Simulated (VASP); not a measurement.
B5P:

```
B P
1.0
     4.07063    0.00000    0.00000
    -2.03531    3.52527    0.00000
     0.00000    0.00000    4.25149
B P
5 1
Direct
  0.66667 0.33333 0.74515
  0.66667 0.33333 0.25485
  0.00000 0.00000 0.21114
  0.00000 0.00000 0.78886
  0.33333 0.66667 0.50000
  0.33333 0.66667 0.00000
```

The cell was built from a structure type or drawn by symmetry, and may not be a known phase.

- Program: VASP 6.6.1
- Task: relaxation of cell and atoms
- Functional: PBE
- Potentials or basis: VASP PAW PBE potentials, release 64 (B, P)
- Cutoff: 500 eV
- k mesh: 5 × 5 × 4
- Occupations: gaussian, width 0.2 eV
- Spin: no spin polarisation

At the start: pressure -25.6 GPa; volume 10.17 Å³/atom.

Task: How do energy, volume and symmetry change on relaxing?

Result: Over 16 steps the energy falls by 336.3 meV/atom and the volume is 7.42 Å³/atom (-27.0 %); space group P-6m2 (No. 187, to 0.1 Å) before, P6/mmm (No. 191, to 0.1 Å).

Step by step:
| step | energy change (eV) | largest force (eV/Å) | pressure (GPa) | volume (Å³) |
| --- | --- | --- | --- | --- |
| 1 | 0.0000 | 1.0766 | -25.58 | 61.01 |
| 2 | -1.6553 | 1.8559 | -4.74 | 47.77 |
| 3 | -1.7006 | 2.1376 | 0.83 | 45.98 |
| 4 | -1.9590 | 0.8787 | 4.73 | 43.83 |
| 5 | -1.9709 | 0.5693 | 3.43 | 44.19 |
| 6 | -1.9901 | 0.1192 | -2.20 | 45.12 |
| 7 | -1.9970 | 0.1160 | -0.40 | 44.80 |
| 8 | -1.9970 | 0.1166 | -0.33 | 44.79 |
| 9 | -2.0005 | 0.1323 | -0.23 | 44.74 |
| 10 | -2.0083 | 0.1894 | 0.21 | 44.57 |
| 11 | -2.0026 | 0.2188 | 1.82 | 44.25 |
| 12 | -2.0101 | 0.2192 | 0.55 | 44.48 |
| 13 | -2.0121 | 0.1914 | 0.45 | 44.49 |
| 14 | -2.0166 | 0.1032 | 0.22 | 44.51 |
| 15 | -2.0161 | 0.1335 | 0.21 | 44.55 |
| 16 | -2.0181 | 0.0141 | 0.14 | 44.52 |

Final structure:
```xyz
6
Lattice="3.6510 0.0000 0.0000 -1.8255 3.1618 0.0000 0.0000 0.0000 3.8570" Properties=species:S:1:pos:R:3 pbc="T T T"
B     1.8255    1.0539    2.8464
B     1.8255    1.0539    1.0107
B     0.0000    0.0000    1.0060
B     0.0000    0.0000    2.8510
B     0.0000    2.1079    1.9285
P     0.0000    2.1079    0.0000
```

Caveat: the k points lie up to 0.41 Å⁻¹ apart in the final cell; the volume moved by over 15 % at a fixed basis, so the end points are rough; the highest band isn't always empty, so the run may have too few bands.

Run time: the PBE cell relaxation behind this (6 atoms in its input) needed 2 min of wall time on one MPI rank of Intel Xeon Platinum 8488C (Sapphire Rapids). Command: `mpirun -np 1 vasp_std > vasp.out`. The host was shared with other jobs, which can slow a run.

Refining the calculation:

There is a warning in the output of the VASP run above:

```
Your highest band is occupied at some k-points! Unless you are
performing a calculation for an insulator or semiconductor, without
unoccupied bands, you have included TOO FEW BANDS!! Please increase
the parameter NBANDS in file INCAR to ensure that the highest band
is unoccupied at all k-points. It is always recommended to include
a few unoccupied bands to accelerate the convergence of
molecular-dynamics runs (even for insulators or semiconductors),
since the presence of unoccupied bands improves wavefunction
prediction and helps to suppress 'band-crossings'.
```

With 14 bands the highest one wasn't always empty. A run without an empty band can't tell whether further states should be occupied, and if they should, its results are off.

The run was repeated with this line in the INCAR, all else as before:

```
NBANDS = 20
```

The warning no longer appears.

|  | first run | second run |
| --- | --- | --- |
| relaxed volume per atom (Å³) | 7.42 | 7.45 |
| relaxed length of the first cell vector (Å) | 3.651 | 3.655 |
| relaxed length of the third cell vector (Å) | 3.857 | 3.863 |

Here the values hardly move, which could only be known by checking. The table's cell vectors are those of the input file, which needn't be the axes named or drawn above.

Both runs used VASP 6.6.1, the later one in a build with local bug fixes. The second took 136 s on one core of an Intel Xeon Platinum 8375C, on a shared host.
